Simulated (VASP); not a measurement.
# GW on HfS2, part 3 of 3

How does the gap of HfS2 change from the starting functional to GW? The cell is of the CdI2 type, one of the forms listed for this formula. The start joins lattice constants measured in a paper with the fractional positions of a database entry.

VASP 6.6.1, plane waves and PAW; the level of theory is named at each step.

So far, quasiparticle gap on the mesh (eV): step 4 (G0W0, k-mesh 3×3×2) 2.16. Also gap on the k-mesh (eV): step 3 (empty bands, k-mesh 3×3×2) 1.16; step 5 (ground state, k-mesh 6×6×4) 0.997.

## Step 7: G0W0, k-mesh 6×6×4

This step: G0W0 on PBE; plane waves and PAW (Hf_sv_GW, S_GW) (VASP 6.6.1).

The mesh goes to 6×6×4.

File INCAR:

```
SYSTEM = HfS2
PREC = Accurate
ENCUT = 330
ISMEAR = 0
SIGMA = 0.01
LREAL = .FALSE.
GGA = PE
NBANDS = 160
LASPH = .TRUE.
ALGO = EVGW0
NELMGW = 1
ENCUTGW = 100
NOMEGA = 48
PRECFOCK = Fast
NBANDSGW = 24
LWAVE = .FALSE.
LCHARG = .FALSE.
```

File POSCAR:

```
HfS2
1.0
    3.6350000000      0.0000000000      0.0000000000
   -1.8175000000      3.1480020000      0.0000000000
    0.0000000000      0.0000000000      5.8500000000
Hf S
1 2
Direct
    0.0000000000      0.0000000000      0.0000000000
    0.6666666700      0.3333333300      0.7531927088
    0.3333333300      0.6666666700      0.2468072912
```

File KPOINTS:

```
Automatic mesh
0
Gamma
6 6 4
0 0 0
```

The projector-augmented-wave data sets are Hf_sv_GW and S_GW (PBE family, release 64).

On the command line:

```bash
$ mpirun -np 8 vasp_std
```

Log:

```text
[banner, memory and clock lines left out]
running    8 mpi-ranks, on    1 nodes
[...]
[... a notice as in an earlier step ...]

 [... a notice as in an earlier step ...]

 LDA part: xc-table for (Slater+PW92), standard interpolation
 found WAVECAR, reading the header
 POSCAR, INCAR and KPOINTS ok, starting setup
[...]
reading WAVECAR
 the WAVECAR file was read successfully
 initial charge from wavefunction
 available memory per node:     64.36 GB, setting MAXMEM to     65908

 The Fermi energy was updated, please check that it is located mid-gap
 values below the HOMO (VB) or above the LUMO (CB) will cause erroneous energies
 E-fermi :   5.1878

 calculate exact exchange contribution
 the WAVEDER file was read successfully
 [... a notice as in an earlier step ...]

energies w=
    0.000    0.000    0.933    0.000    1.863    0.000    2.785    0.000
    3.696    0.000    4.594    0.000    5.477    0.000    6.344    0.000
    7.195    0.000    8.030    0.000    8.850    0.000    9.657    0.000
[...]
total number of BLAS operations       4327.42 Gflops
NQ=  20    0.3333    0.0000    0.5000,
|.........|.........|.........|.........|.........|.........|.........|.........
 performed      25314000 updates of chi_q(r,r)
 total number of BLAS operations       4583.78 Gflops
NQ=  21    0.5000    0.0000    0.5000,
|.........|.........|.........|.........|.........|.........|.........|.........
 performed      26293000 updates of chi_q(r,r)
 total number of BLAS operations       4764.91 Gflops
NQ=  22    0.1667    0.1667    0.5000,
|.........|.........|.........|.........|.........|.........|.........|.........
 performed      27680000 updates of chi_q(r,r)
 total number of BLAS operations       5007.96 Gflops
NQ=  23    0.3333    0.1667    0.5000,
|.........|.........|.........|.........|.........|.........|.........|.........
 performed      29297000 updates of chi_q(r,r)
 total number of BLAS operations       5322.85 Gflops
NQ=  24    0.3333    0.3333    0.5000,
|.........|.........|.........|.........|.........|.........|.........|.........
 performed      30146000 updates of chi_q(r,r)
 total number of BLAS operations       5501.18 Gflops
 resolving degeneracies of screened two electron integrals

 calculate QP shifts <psi_nk| G(iteration)W_0 |psi_nk>: iteration 1
 entering main loop
```

Run time: 6.5 min. Hardware: 8 MPI ranks of Intel Xeon Platinum 8259CL at 2.50GHz (Skylake/Cascade Lake), shared host; peak memory 2.1 GiB; 46 min of CPU time.

Parts of OUTCAR (step 7):

```text
 QP shifts <psi_nk| G(iteration)W_0 |psi_nk>: iteration 1
 for sc-GW calculations column KS-energies equals QP-energies in previous step
 and V_xc(KS)=  KS-energies - (<T + V_ion + V_H > + <T+V_H+V_ion>^1  + <V_x>^1)
 k-point   1 :       0.0000    0.0000    0.0000
  band No.  KS-energies  QP-energies   sigma(KS)   V_xc(KS)     V^pw_x(r,r')   Z            occupation Imag(sigma)
    ...
      9       1.8340       1.2477     -14.0715     -13.2920     -16.5416       0.7523       2.0000       0.4096
     10       4.5413       4.0436     -14.3424     -13.6922     -15.9579       0.7654       2.0000       0.2338
     11       4.5413       4.0436     -14.3424     -13.6922     -15.9579       0.7654       2.0000       0.2338
     12       4.6891       4.1821     -14.1478     -13.4819     -15.7914       0.7613       2.0000       0.2462
     13       6.5819       7.2994     -11.9954     -12.9219      -7.7569       0.7744       0.0000      -0.3311
     14       6.5819       7.2994     -11.9954     -12.9219      -7.7569       0.7744       0.0000      -0.3311
     15       7.2078       7.8755     -11.6680     -12.5359      -7.2817       0.7693       0.0000      -0.3775
     16       9.9741      10.8580     -12.5474     -13.6892      -8.4611       0.7742       0.0000      -0.3682
    ...

[... 1 part as in an earlier step ...]

[... 2 further parts left out ...]
[key lines of the parts left out:]
E-fermi :   5.1878
```

This step gave:

* quasiparticle gap on the mesh: 2.046 eV
* smallest direct quasiparticle gap on the mesh: 2.979 eV
* gap of the starting orbitals on the mesh: 0.9974 eV

The gap is now 2.046 eV, -117 meV against the GW run before. Spin-orbit coupling is left out. VASP warns that the automatic setting of its frequency mesh failed and advises more k points, so the value is in doubt.

## Step 8: Summary

This step: GW series: G0W0 on PBE; plane waves and PAW (VASP 6.6.1).

No new run; the numbers come from the runs before.

Cost is wall time times ranks on a shared host, with the step that makes the empty bands. GW runs:

```
level  bands  ENCUTGW (eV)  NOMEGA  k mesh  starting gap (eV)  quasiparticle gap (eV)  direct gap (eV)  cost (core minutes)
 G0W0    160           100      48   3x3x2              1.161                   2.163            3.011                 2.35
 G0W0    160           100      48   6x6x4             0.9974                   2.046            2.979                53.96
```

## Step 9: Outcome

```json
{"G0W0 on PBE, 160 bands, ENCUTGW 100 eV, NOMEGA 48, mesh 3×3×2": "1.161 → 2.163 eV", "G0W0 on PBE, 160 bands, ENCUTGW 100 eV, NOMEGA 48, mesh 6×6×4": "0.997 → 2.046 eV"}
```

In words: G0W0 gives a quasiparticle gap of 2.046 eV on the mesh, 1.05 eV over the PBE gap on the same mesh. On mesh and path the starting valence top lies at Γ, or a path point next to it and level with it, and the conduction bottom at (0.5, 0, 0.5), so the starting gap is indirect. Gaps are read on each mesh, so part of the change can come from which k points the mesh holds. Bands and response cutoff weren't varied, and band edges off the mesh aren't seen. Spin-orbit coupling is left out; with Hf in the cell it can split or shift band edges, by an amount that depends on which atoms form them and isn't tested here. VASP warned that the automatic setting of its frequency mesh failed, and advised more k points, in all GW runs. Those values are in doubt. Not tabulated here, as repeats of values shown or as unfit to read for their mesh, reference level or band range: eps2 curves (empty bands); eps1 curves and static values (empty bands); gaps (empty bands).

## A fault in the set-up: too few frequencies

The main run discussed here is from an earlier part, so its input isn't shown above.

One thing was left open. The log of the run of G0W0 on PBE for HfS2 with 160 bands and a gap of 2.163 eV says:

```text
 -----------------------------------------------------------------------------
|                                                                             |
|           W    W    AA    RRRRR   N    N  II  N    N   GGGG   !!!           |
|           W    W   A  A   R    R  NN   N  II  NN   N  G    G  !!!           |
|           W    W  A    A  R    R  N N  N  II  N N  N  G       !!!           |
|           W WW W  AAAAAA  RRRRR   N  N N  II  N  N N  G  GGG   !            |
|           WW  WW  A    A  R   R   N   NN  II  N   NN  G    G                |
|           W    W  A    A  R    R  N    N  II  N    N   GGGG   !!!           |
|                                                                             |
|     Automatic setting of frequency mesh for GW failed. Frequency mesh       |
|     properly not suitable for determining QP energies. Consider             |
|     increasing number of kpoints.                                           |
|                                                                             |
 -----------------------------------------------------------------------------
```

With NOMEGA = 48 and the range left to VASP, the grid reaches 374 eV, and near 10 eV its points lie 0.80 eV apart. Its first step, 0.94 eV, is too large beside a starting gap of 1.16 eV. The warning suggests more k points, but the grid itself can be refined on the same mesh. Unless CSHIFT is set, fewer frequencies also mean a wider broadening of the response, and a wide broadening shifts the quasiparticle levels.

The rerun takes more frequencies, sets the end of the grid's dense part (OMEGAMAX), and fixes CSHIFT so that grid and broadening can be tested one at a time. After a fresh ground state and empty bands, the GW step runs with these changes:

```diff
-NOMEGA = 48
+NOMEGA = 384
+MAXMEM = 1400
+OMEGAMAX = 30
+CSHIFT = 0.2
```

MAXMEM only caps each rank's memory. Started by `mpirun -np 8 vasp_std`, it gives these band edges in OUTCAR:

```text
 k-point   1 :       0.0000    0.0000    0.0000
  band No.  KS-energies  QP-energies   sigma(KS)   V_xc(KS)     V^pw_x(r,r')   Z            occupation Imag(sigma)
    ...
     12       4.7309       4.3664     -13.9650     -13.4748     -15.9472       0.7437       2.0000       0.0359
    ...
 k-point   5 :       0.3333    0.0000    0.5000
  band No.  KS-energies  QP-energies   sigma(KS)   V_xc(KS)     V^pw_x(r,r')   Z            occupation Imag(sigma)
    ...
     13       5.8918       6.2672     -11.5317     -12.0272      -7.2522       0.7578       0.0000      -0.0465
```

One finer run alone wouldn't show convergence, so it is part of a series:

| run | NOMEGA | OMEGAMAX (eV) | CSHIFT (eV) | spacing near 10 eV (eV) | grid warning | gap (eV) | wall time |
| --- | --- | --- | --- | --- | --- | --- | --- |
| first run | 48 | default | default | 0.80 | yes | 2.163 | 12 s |
| the same again | 48 | default | default | 0.80 | yes | 2.163 | 11 s |
| test | 192 | 30 | 0.4 | 0.31 | no | 1.926 | 15 s |
| test | 192 | 30 | 0.2 | 0.31 | no | 1.903 | 18 s |
| rerun | 384 | 30 | 0.2 | 0.15 | no | 1.901 | 24 s |

Doubling the grid from 192 to 384 points moves the gap by 2 meV, and the warning is gone. Halving the broadening from 0.4 to 0.2 eV moves it by 23 meV. That leaves about 0.02 eV of doubt from the frequency integration. The first run was on 8 MPI ranks of Intel Xeon Platinum 8259CL at 2.50GHz (Skylake/Cascade Lake), shared host. The new runs used another build of VASP 6.6.1, on 8 MPI ranks of AMD EPYC (Zen 3) in a virtual machine, shared host.

Both GW runs, repeated in this way:

| run | first gap (eV) | rerun (eV) | change (eV) | direct gap (eV) | NOMEGA | last doubling (eV) | wall time, on various hosts |
| --- | --- | --- | --- | --- | --- | --- | --- |
| G0W0 on PBE, 3×3×2 mesh | 2.163 | 1.901 | -0.262 | 3.011 → 2.720 | 48 → 384 | -0.002 | 12 s (8 ranks) → 24 s (8 ranks) |
| G0W0 on PBE, 6×6×4 mesh (step 7) | 2.046 | 1.832 | -0.214 | 2.979 → 2.748 | 48 → 384 | -0.001 | 6.5 min (8 ranks) → 5.3 min (16 ranks) |

The coarse grids put every gap too high, by 0.21 to 0.26 eV. The reruns' values replace them. The error isn't the same in every run: differences between these gaps change by up to 0.05 eV, so comparisons between the runs should be read from the reruns too. Anything else that rests on VASP's first quasiparticle levels still carries the first grid's error. Convergence in the bands, the response cutoff and the k mesh is a separate matter, which this test doesn't settle.

[Lines on the potential files, build, host, timing and source positions are cut from VASP's logs without a mark.]

[Logs are printed without paths, hosts, clocks, repeated set-up lines and the standing remarks that a program may print on its own settings, such as how far it seeks lower states.]

[Hosts, paths, dates, database ids (printed as entryN), source tags and the programs' standing remarks are cut or masked in the printed files.]

[Pressures printed for these runs are not shown converged in the cutoff: they can be off by several GPa and have the wrong sign.]

[In band tables of VASP the shares of atoms and orbitals are scaled to a sum of 1 inside the atoms' spheres.]
